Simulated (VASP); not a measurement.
# CsTi: a set of VASP runs

Several jobs on CsTi at one level. The steps: relaxation of the start cell, second relaxation and reference run. The cell is invented: other elements were put on sites of a known structure type. It may not be a known or stable phase.

Main program and level: VASP 6.6.1; PBE; plane waves and PAW (Cs_sv, Ti_sv); invented cell.

Most raw output is cut from this account.

The structure was built from a prototype and need not be the compound's stable phase.

## (1) The starting structure

Before any relaxation, the start is as follows. The structure is cubic, space group Fm-3m (No. 225). Conventional cell: a = 6.019 Å, b = 6.019 Å, c = 6.019 Å, α = 90.00°, β = 90.00°, γ = 90.00°. Cs has 6 Ti at 3.01 Å nearest. Nearest to Ti lie 6 Cs at 3.01 Å. Farther neighbours are not listed.

As a file:

```
Cs Ti
1.0
     0.00000    3.00960    3.00960
     3.00960    0.00000    3.00960
     3.00960    3.00960    0.00000
Cs Ti
1 1
Direct
  0.00000 0.00000 0.00000
  0.50000 0.50000 0.50000
```

## (2) Relaxation of the start cell

The start need not lie at this functional's minimum. ISIF = 3 frees volume, shape and positions, and EDIFFG sets the threshold on forces and stress at which the search stops. PBE, the usual starting point, adds the gradient of the density.

Contents of INCAR:

```
SYSTEM = CsTi
PREC = Accurate
ENCUT = 400
EDIFF = 1E-06
NELM = 100
ISMEAR = -1
SIGMA = 0.05
LREAL = .FALSE.
ALGO = Normal
GGA = PE
LORBIT = 11
LWAVE = .FALSE.
LCHARG = .FALSE.
IBRION = 2
NSW = 60
ISIF = 3
EDIFFG = -0.01
```

Contents of POSCAR:

```
CsTi
1.0
    0.0000000000      3.0095975000      3.0095975000
    3.0095975000      0.0000000000      3.0095975000
    3.0095975000      3.0095975000      0.0000000000
Cs Ti
1 1
Direct
    0.0000000000      0.0000000000      0.0000000000
    0.5000000000      0.5000000000      0.5000000000
```

Contents of KPOINTS:

```
Automatic mesh
0
Gamma
7 7 7
0 0 0
```

The projector-augmented-wave data sets are Cs_sv and Ti_sv (PBE family, release 64).

Started as:

```console
mpirun -np 1 vasp_std
```

The job ended after 80 s (1 MPI rank of Intel Xeon Platinum 8488C (Sapphire Rapids), shared host; peak memory 0.16 GiB).

This run has no spin polarisation. Its electron count is odd, so without a moment it is a metal by construction. The k-mesh is coarse for a metal. After so large a change of volume the plane waves of the start cell no longer fit, so the final stress carries a basis-set error. The run keeps the 48 symmetry operations of its start, so it cannot find a distortion of lower symmetry.

The steps of the relaxation:

```csv
step,energy less that of the first step (eV),largest force (eV/Å),pressure (GPa),volume (Å³)
1,0.0000,0.0000,5.93,54.52
2,-0.2268,0.0000,3.06,62.87
3,-0.3927,0.0000,1.14,76.61
4,-0.4057,0.0000,-1.10,109.82
5,-0.4499,0.0000,0.32,89.58
6,-0.4550,0.0000,0.00,95.16
```

```csv
cell as run,before,after,change
a (Å),4.256,5.124,+20.4 %
b (Å),4.256,5.124,+20.4 %
c (Å),4.256,5.124,+20.4 %
volume (Å³/atom),27.26,47.58,+74.5 %
```

The relaxed structure:

```xyz
2
Lattice="0.0000 3.6236 3.6236 3.6236 0.0000 3.6236 3.6236 3.6236 0.0000" Properties=species:S:1:pos:R:3 pbc="T T T"
Cs    0.0000    0.0000    0.0000
Ti    3.6236    3.6236    3.6236
```

Numbers from this step:

- electrons: 21
- bands: 14
- irreducible k-points: 20
- symmetry operations: 48
- free energy (TOTEN): -3.920 eV
- energy at zero smearing: -3.876 eV
- Fermi energy: 2.066 eV
- pressure: -3.56e-4 GPa
- metallic, judged on the points sampled: yes
- SCF cycles over all ionic steps: 92

It ends with forces that vanish by symmetry and a pressure of 0.00 GPa.

## (3) Second relaxation

A relaxation keeps the plane waves of the cell it began with, so it is repeated from the new cell, on a basis made for it. The mesh changes with the cell too.

INCAR is that of step 2.

Contents of POSCAR:

```
CsTi
1.0
    0.0000000000      3.6235626864      3.6235626864
    3.6235626864      0.0000000000      3.6235626864
    3.6235626864      3.6235626864      0.0000000000
Cs Ti
1 1
Direct
    0.0000000000      0.0000000000      0.0000000000
    0.5000000000      0.5000000000      0.5000000000
```

Contents of KPOINTS:

```
Automatic mesh
0
Gamma
6 6 6
0 0 0
```

Started as:

```console
mpirun -np 1 vasp_std
```

The job ended after 55 s (1 MPI rank; peak memory 0.21 GiB).

Step by step:

```csv
step,energy less that of the first step (eV),largest force (eV/Å),pressure (GPa),volume (Å³)
1,0.0000,0.0000,0.08,95.16
2,-0.0001,0.0000,0.09,95.47
3,-0.0003,0.0000,0.01,96.40
```

```csv
"conventional cell, symmetrised",before,after,change
a (Å),7.247,7.278,+0.4 %
b (Å),7.247,7.278,+0.4 %
c (Å),7.247,7.278,+0.4 %
volume (Å³/atom),47.58,48.20,+1.3 %
```

Final coordinates:

```
Cs Ti
1.0
     0.00000    3.63923    3.63923
     3.63923    0.00000    3.63923
     3.63923    3.63923    0.00000
Cs Ti
1 1
Cartesian
  0.0000 0.0000 0.0000
  3.6392 3.6392 3.6392
```

This step gave:

```
irreducible k-points            : 16
free energy (TOTEN)             : -3.995 eV
energy at zero smearing         : -3.953 eV
Fermi energy                    : 1.979 eV
pressure                        : 0.01205 GPa
SCF cycles over all ionic steps : 37
```

It ends with forces that vanish by symmetry and a pressure of 0.01 GPa.

## (4) Reference run

A single point gives energy, forces and stress at these settings.

INCAR, as its differences from that of step 3:

```diff
@@ -13,5 +13,2 @@
 LCHARG = .FALSE.
-IBRION = 2
-NSW = 60
-ISIF = 3
-EDIFFG = -0.01
+ISIF = 2
```

Contents of POSCAR:

```
CsTi
1.0
    0.0000000000      3.6392256458      3.6392256458
    3.6392256458      0.0000000000      3.6392256458
    3.6392256458      3.6392256458      0.0000000000
Cs Ti
1 1
Direct
    0.0000000000      0.0000000000      0.0000000000
    0.5000000000      0.5000000000      0.5000000000
```

Contents of KPOINTS:

```
Automatic mesh
0
Gamma
5 5 5
0 0 0
```

Started as:

```console
mpirun -np 1 vasp_std
```

Run time: 19 s. Hardware: 1 MPI rank; peak memory 0.2 GiB.

This step gave:

```
SCF cycles              : 18
irreducible k-points    : 10
free energy (TOTEN)     : -3.976 eV
energy at zero smearing : -3.928 eV
Fermi energy            : 2.001 eV
pressure                : 0.09023 GPa
```

The pressure is 0.09 GPa and the largest force 0.000 eV/Å.

## (5) What came out

```yaml
relaxed_volume_pbe_6x6x6_mesh: 48.20 Å³/atom
relaxed_conventional_cell_a_b_c_pbe_6x6x6_mesh: 7.278, 7.278, 7.278 Å
space_group_after_relaxing_within_0p02_a_held_by_the_run_pbe_6x6x6_mesh: Fm-3m (No. 225)
pressure_pbe_5x5x5_mesh: 0.0902 GPa
```

**Reading.** Relaxation of the start cell: The cell grew by 74.5 % in volume. Second relaxation: The cell grew by 1.3 % in volume. Spin-orbit coupling is left out, and with elements this heavy it would split and shift bands near the Fermi level. The k-sampling is coarse for a metal, so the Fermi level, pressures and the shape of the cell carry errors. With an odd electron count and no spin the cell is a metal by construction. No search among competing phases was made. All values are for a static lattice at zero temperature.

## A fault in the set-up: too few bands and LASPH was left off

The log of the cell relaxation in step 2 has this warning:

```text
 -----------------------------------------------------------------------------
|                                                                             |
|           W    W    AA    RRRRR   N    N  II  N    N   GGGG   !!!           |
|           W    W   A  A   R    R  NN   N  II  NN   N  G    G  !!!           |
|           W    W  A    A  R    R  N N  N  II  N N  N  G       !!!           |
|           W WW W  AAAAAA  RRRRR   N  N N  II  N  N N  G  GGG   !            |
|           WW  WW  A    A  R   R   N   NN  II  N   NN  G    G                |
|           W    W  A    A  R    R  N    N  II  N    N   GGGG   !!!           |
|                                                                             |
|     Your highest band is occupied at some k-points! Unless you are          |
|     performing a calculation for an insulator or semiconductor, without     |
|     unoccupied bands, you have included TOO FEW BANDS!! Please increase     |
|     the parameter NBANDS in file INCAR to ensure that the highest band      |
|     is unoccupied at all k-points. It is always recommended to include      |
|     a few unoccupied bands to accelerate the convergence of                 |
|     molecular-dynamics runs (even for insulators or semiconductors),        |
|     since the presence of unoccupied bands improves wavefunction            |
|     prediction and helps to suppress 'band-crossings'.                      |
|                                                                             |
 -----------------------------------------------------------------------------
```

With 14 bands, the top one holds electrons at some k points. With no empty band above it, the run can't tell whether further states should hold some too. If they should, the Fermi level and all that follows from it are off.

The input of the same run doesn't set LASPH, which is off by default. Inside the PAW spheres, exchange and correlation then miss part of what the density's non-spherical shape contributes. That usually matters most for d and f shells, such as those of Ti, and VASP doesn't warn of it.

The rerun has more bands and turns LASPH on. Changes to INCAR:

```diff
+KPAR = 2
+NBANDS = 32
+LASPH = .TRUE.
```

KPAR shares the k points among the ranks. Started by `mpirun -np 2 vasp_std`, it ends with:

```text
DAV:  10    -0.392113759154E+01   -0.40328E-05   -0.40281E-06  1520   0.999E-03    0.349E-03
DAV:  11    -0.392113969965E+01   -0.21081E-05   -0.77529E-07  1080   0.325E-03    0.279E-03
DAV:  12    -0.392113939611E+01    0.30353E-06   -0.19113E-07   664   0.275E-03
   6 F= -.39211394E+01 E0= -.38782869E+01  d E =-.456510E+00
 curvature:  -3.06 expect dE=-0.511E-05 dE for cont linesearch -0.511E-05
 trial: gam=-0.00238 g(F)=  0.283E-58 g(S)=  0.167E-05 ort = 0.699E-03 (trialstep = 0.163E+01)
 search vector abs. value=  0.110E-09
 reached required accuracy - stopping structural energy minimisation
```

The runs of the test:

| run | bands | LASPH | volume (Å³/atom) | wall time |
| --- | --- | --- | --- | --- |
| first run | 14 | off | 47.578 | 80 s |
| the same again | 14 | off | 47.578 | 34 s |
| test | 24 | on | 47.430 | 54 s |
| rerun | 32 | on | 47.321 | 54 s |

The last step of the series changes these results by at most 0.109 Å³/atom, which is about how well the rerun is converged in these settings. The warning on the bands is gone from the rerun's log. The first run was on 1 MPI rank of Intel Xeon Platinum 8488C (Sapphire Rapids), shared host. The new runs used another build of VASP 6.6.1, on 2 MPI ranks of AMD EPYC (Zen 3) in a virtual machine, shared host.

Other runs of this study shared this setting, and were rerun too:

| run | quantity | first | rerun | wall time, on various hosts |
| --- | --- | --- | --- | --- |
| PBE cell relaxation, 6×6×6 mesh (step 3) | volume (Å³/atom) | 48.198 | 48.197 | 55 s (1 rank) → 33 s (2 ranks) |
|  | lattice constant a (Å) | 7.278 | 7.278 |  |
| PBE single point, 5×5×5 mesh (step 4) | pressure (GPa) | 0.09 | 0.16 | 19 s (1 rank) → 13 s (2 ranks) |

The volume goes from 47.578 to 47.321 Å³/atom (-0.5 %). The new values replace the first ones. The other numbers above are still those of the first settings.

[Lines on the potential files, build, host, timing and source positions are cut from VASP's logs without a mark.]

[Logs are printed without paths, hosts, clocks, repeated set-up lines and the standing remarks that a program may print on its own settings, such as how far it seeks lower states.]

[Hosts, paths, dates, database ids (printed as entryN), source tags and the programs' standing remarks are cut or masked in the printed files.]

[In band tables of VASP the shares of atoms and orbitals are scaled to a sum of 1 inside the atoms' spheres.]
